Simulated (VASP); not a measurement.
Input of a VASP 6.6.1 run:

Contents of POSCAR:

```
MgTe
1.0
    0.0000000000      2.9723952200      2.9723952200
    2.9723952200      0.0000000000      2.9723952200
    2.9723952200      2.9723952200      0.0000000000
Te Mg
1 1
Direct
    0.5000000000      0.5000000000      0.5000000000
    0.0000000000      0.0000000000      0.0000000000
```

File INCAR.step1:

```
SYSTEM = MgTe
  PREC = Accurate
  ENCUT = 450
  EDIFF = 1E-8
  ISMEAR = 0
  SIGMA = 0.01
  LREAL = .False.
  LASPH = .True.
  NELM = 100
  ALGO = Normal
  LWAVE = .True.
  LCHARG = .False.
  GGA = PE
```

INCAR.step2

```
SYSTEM = MgTe
  PREC = Accurate
  ENCUT = 450
  EDIFF = 1E-8
  ISMEAR = 0
  SIGMA = 0.01
  LREAL = .False.
  LASPH = .True.
  NELM = 1
  ALGO = Exact
  LWAVE = .True.
  LCHARG = .False.
  GGA = PE
  NBANDS = 33
  LOPTICS = .True.
  ISTART = 1
```

The input INCAR.step3:

```
SYSTEM = MgTe
  PREC = Accurate
  ENCUT = 450
  EDIFF = 1E-8
  ISMEAR = 0
  SIGMA = 0.01
  LREAL = .False.
  LASPH = .True.
  ALGO = EVGW0
  LWAVE = .False.
  LCHARG = .False.
  GGA = PE
  NELMGW = 1
  NBANDS = 33
  ENCUTGW = 140
  NOMEGA = 50
  PRECFOCK = Fast
  ISTART = 1
  NBANDSGW = 12
```

KPOINTS

```
Automatic mesh
0
Gamma
  4 4 4
  0 0 0
```

Potentials or basis: VASP PAW PBE potentials, release 64 (Te_GW, Mg_GW).

Command:

```bash
$ cat potpaw_PBE.64/Te_GW/POTCAR potpaw_PBE.64/Mg_GW/POTCAR > POTCAR
$ cp INCAR.step1 INCAR
$ mpirun -np 1 vasp_std > vasp.out
$ cp INCAR.step2 INCAR
$ mpirun -np 1 vasp_std > vasp.out
$ cp INCAR.step3 INCAR
$ mpirun -np 1 vasp_std > vasp.out
```

**Question.** Predict the quasiparticle gap.

**Answer.** 1.03 eV.

**Question.** What does it give for the least direct quasiparticle gap?

**Answer.** 3.04 eV.

**Question.** Estimate the band gap on the k mesh, mean-field level.

**Answer.** 0.39 eV, indirect (least direct gap 2.17 eV).

Caveat: the k mesh is coarse (spacing up to 0.46 Å⁻¹), so the values aren't converged; screening cutoff and mesh are small and nothing is extrapolated, so the quasiparticle values aren't converged; spin-orbit coupling is left out, which moves the levels of the heavy elements. A k mesh can miss the band edges.

The VASP run behind this (2 atoms in its input) took 29 s of wall time on one MPI rank of Intel Xeon 6975P-C (Granite Rapids). The host was shared, so the time is rough.

A second look at the settings:

There is a warning in the output of the VASP run above:

```
Automatic setting of frequency mesh for GW failed. Frequency mesh
properly not suitable for determining QP energies. Consider
increasing number of kpoints.
```

The frequency grid, with NOMEGA = 50 and OMEGAMAX left to VASP, is too coarse for a Kohn–Sham gap of 0.39 eV. The warning speaks of k-points, but it appears when OMEGAMAX/NOMEGA is more than about half the Kohn–Sham gap, and a denser frequency grid ends it on the same k mesh.

So the calculation was run again with these lines in the INCAR, and nothing else changed:

```
NOMEGA = 176
OMEGAMAX = 30
```

The warning no longer appears. A third run, with NOMEGA = 272, tests whether that is enough.

|  | first run | second run | third run |
| --- | --- | --- | --- |
| quasiparticle gap (eV) | 1.03 | 1.01 | 1.01 |
| least direct quasiparticle gap (eV) | 3.04 | 3.01 | 3.00 |

Here the coarse grid did little harm: the three values of the gap lie within 0.02 eV, and those of the direct gap within 0.04 eV. That could only be known by checking. The k mesh, the bands and the response cutoff are unchanged, so this says nothing about their convergence.

All runs used VASP 6.6.1, the later ones in a build with local bug fixes that don't change this comparison. The second took 53 s on one core of an Intel Xeon 6975P-C, on a shared host.
